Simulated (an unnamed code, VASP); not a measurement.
# Cross-check of TiAg (Ag-Ti stack, (111) layers) between VASP and the unnamed code, part 2 of 2

One calculation is typed for both programs; each brings its own data sets. How far apart do they land? Of the first pair: The structure shown is the start of the unnamed-code relaxation below; VASP solves that cell, so the two are compared at the walk's first step.

VASP 6.6.1 and the unnamed code.

So far. Step 3 (VASP: single point, PBEsol, start cell, pair 1): The run ends at a pressure of -1.72 GPa, with forces up to 0.45 eV/Å. Step 6 (VASP: single point, PBEsol, relaxed cell, pair 2): The run ends at a pressure of -0.13 GPa, with forces up to 0.0023 eV/Å.

## 7. Differences

What differs besides the data sets and the points named for the pairs above, as far as they apply: the data sets hold 31 valence electrons in the unnamed code (on its PAW soft_1 files) and 23 in VASP. Total energies have different zeros and are not compared.

The largest component of a force difference here is 2 meV/Å. Where the cell holds vacuum, a pressure given here is an average over it and none of the material.

## 8. The unnamed code: relaxation, PBEsol

This run makes the geometry at which the two programs are then compared.

The structure compared here is the end of the unnamed-code relaxation.

Input file input.yaml:

```yaml
crystal:
  lattice:
    - [2.7768005893, 2.7427e-06, 0.0]
    - [-1.3884026699, 2.4047784802, 0.0]
    - [0.0, 0.0, 28.5726751719]
  atoms:
    - { symbol: Ag, position: [0.0, 0.0, 0.1928845452] }
    - { symbol: Ti, position: [0.3333333333, 0.6666666667, 0.2756169136] }
  periodic: [true, true, false]
kpoints:
  mp_grid: { grid: [12, 12, 1] }
hamiltonian:
  xc: pbesol
  pseudopotentials: { kind: paw, paw: { folder: soft_1 }, xc_functional: pbe }
scf:
  occupations: { method: methfessel_paxton, width: 0.2 }
output:
  forces: true
  stress: true
  eigenvalues: true
relax:
  adjacent_minimum: "off"
  f_tol: 0.001
  max_steps: 60
  cell: { stress_2d_tol: 0.002 }
```

On the command line:

```
$ dft run input.yaml --threads 4 --pin off --max-ram 12288MiB --backend cpu --events-out ev --progress --plain --runs-dir out
```

Some long numbers in the logs are rounded to 6 decimals here.

What it wrote:

```text
[...]
Crystal: 2 atoms, lattice volume = 190.797 Å³
Basis set: ecut = 420 eV, 3767 PW (Γ), exchange–correlation on 40×40×384 points (8 copies of the dense FFT grid, shifted against one another)
Bands: 20, of which v1, the nominal top of the filled ones, is band 16 counted from 1 (15 counted from 0)
Symmetry: 6 space group operations
[...]
k-points: 19 of 144 (time reversal used)
[...]
k-point 18: bands = [... 12 lower, -8.8130, -4.3802, -4.2605, -4.0812, -3.9480, -2.5131, 1.0789, 1.2580]
--- Relaxed structure (4 steps of the walk, 4 accepted, 1 SCFs on fresh bases) ---
[...]
cell:  # Å, volume = 190.6321 Å³
    - [2.775602, 2.7415177746607202e-6, 0]
    - [-1.387804, 2.403741, 0]
    - [0, 0, 28.5726751719]
  atoms:
    - { symbol: Ag, position: [0, -3.7007434155248937e-17, 0.192856] }
    - { symbol: Ti, position: [0.333333, 0.666667, 0.275646] }
[key lines of the parts left out:]
SCF converged after 9 iterations
Free energy (F): -9994.602638 eV
Fermi energy:    -4.283880 eV
P = ½ c Tr σ = 0.0000 N/m
```

Elapsed: 14 s, on 4 threads of Arm Neoverse V1, shared host; peak memory 0.49 GiB.

## 9. VASP: single point, PBEsol, relaxed cell, pair 3

The same cell, functional, mesh and smearing now go to VASP, with its own data sets.

Input file INCAR:

```
SYSTEM = TiAg
PREC = Accurate
ENCUT = 400
EDIFF = 1E-06
NELM = 120
ISMEAR = 1
SIGMA = 0.2
LREAL = .FALSE.
ALGO = Normal
GGA = PS
NBANDS = 17
LASPH = .TRUE.
LORBIT = 11
LWAVE = .FALSE.
LCHARG = .FALSE.
ISIF = 2
LDIPOL = .TRUE.
IDIPOL = 3
DIPOL = 0.5 0.5 0.234
LVHAR = .TRUE.
GGA_COMPAT = .FALSE.
NELMDL = -8
KPAR = 2
```

Input file POSCAR:

```
TiAg
1.0
    2.7756024234      0.0000027415      0.0000000000
   -1.3878035859      2.4037408387      0.0000000000
    0.0000000000      0.0000000000     28.5726751719
Ag Ti
1 1
Direct
    0.0000000000      0.0000000000      0.1928558357
    0.3333333333      0.6666666667      0.2756456231
```

Input file KPOINTS:

```
Automatic mesh
0
Gamma
12 12 1
0 0 0
```

Potentials, in the order of the species: Ag and Ti_sv (PBE family, release 64).

On the command line:

```
$ mpirun -np 2 vasp_std
```

What it wrote:

```text
[... set-up lines as in an earlier step ...]
 entering main loop
       N       E                     dE             d eps       ncg     rms          rms(c)
DAV:   1     0.128618976466E+03    0.12862E+03   -0.99128E+03   798   0.888E+02
DAV:   2     0.395763513428E+00   -0.12822E+03   -0.12571E+03   893   0.256E+02
DAV:   3    -0.111821341757E+02   -0.11578E+02   -0.11513E+02  1168   0.658E+01
DAV:   4    -0.115719830830E+02   -0.38985E+00   -0.38938E+00   743   0.117E+01
[...]
DAV:  26    -0.100485333530E+02   -0.72845E-05   -0.48106E-07   482   0.196E-03    0.366E-04
DAV:  27    -0.100485348756E+02   -0.15227E-05   -0.86406E-08   409   0.859E-04    0.127E-04
DAV:  28    -0.100485356237E+02   -0.74808E-06   -0.34607E-08   361   0.512E-04
   1 F= -.10048536E+02 E0= -.10046579E+02  d E =-.586955E-02
```

Parts of OUTCAR (step 9):

```text
  Total       -0.1679221     -0.1679221     -0.1386417     -0.0000000      0.0000000     -0.0000000
  in kB       -1.4113098     -1.4113098     -1.1652213     -0.0000000      0.0000000     -0.0000000
  external PRESSURE =      -1.3292803 kB  Pullay stress =       0.0000000 kB

 POSITION                                       TOTAL-FORCE (eV/Angst)
 -----------------------------------------------------------------------------------
      0.00000      0.00000      5.51041        -0.000000      0.000000      0.002634
     -0.00000      1.60249      7.87593         0.000000     -0.000000     -0.002634
 -----------------------------------------------------------------------------------
    total drift:                                0.000000      0.000000     -0.000400

  FREE ENERGIE OF THE ION-ELECTRON SYSTEM (eV)
  ---------------------------------------------------
  free  energy   TOTEN  =       -10.0485356237 eV

  energy  without entropy=      -10.0426660707  energy(sigma->0) =      -10.04657911

[... 1 part as in an earlier step ...]

[... 2 further parts left out ...]
[key lines of the parts left out:]
E-fermi :  -1.9133
```

The run ends at a pressure of -0.13 GPa, with forces up to 0.0026 eV/Å.

## 10. Comparison

What differs besides the data sets and the points named for the pairs above, as far as they apply: the data sets hold 31 valence electrons in the unnamed code (on its PAW soft_1 files) and 23 in VASP. Total energies have different zeros and are not compared.

The largest component of a force difference here is 2 meV/Å. Where the cell holds vacuum, a pressure given here is an average over it and none of the material.

## 11. Outcome

| Item | Value |
| --- | --- |
| r.m.s. force difference (single point, PBEsol, start cell, pair 1) | 0.21 % of the r.m.s. force |
| r.m.s. force difference (single point, PBEsol, relaxed cell, pair 2) | 1.4 meV/Å |
| r.m.s. force difference (single point, PBEsol, relaxed cell, pair 3) | 1.4 meV/Å |

The r.m.s. force difference is 1.4 meV/Å (single point, PBEsol, relaxed cell, pair 2), within the 12 meV/Å picked in this series as the mark of a large difference. The data sets hold unlike numbers of valence electrons (31 in the unnamed code and 23 in VASP), so part of the differences may come from the potentials. How closely two codes agree says nothing of how well the functional describes the real material.

[Lines on the potential files, build, host, timing and source positions are cut from VASP's logs without a mark.]

[Logs are printed without paths, hosts, clocks, repeated set-up lines and the standing remarks that a program may print on its own settings, such as how far it seeks lower states.]

[Hosts, paths, dates, database ids (printed as entryN), source tags and the programs' standing remarks are cut or masked in the printed files.]
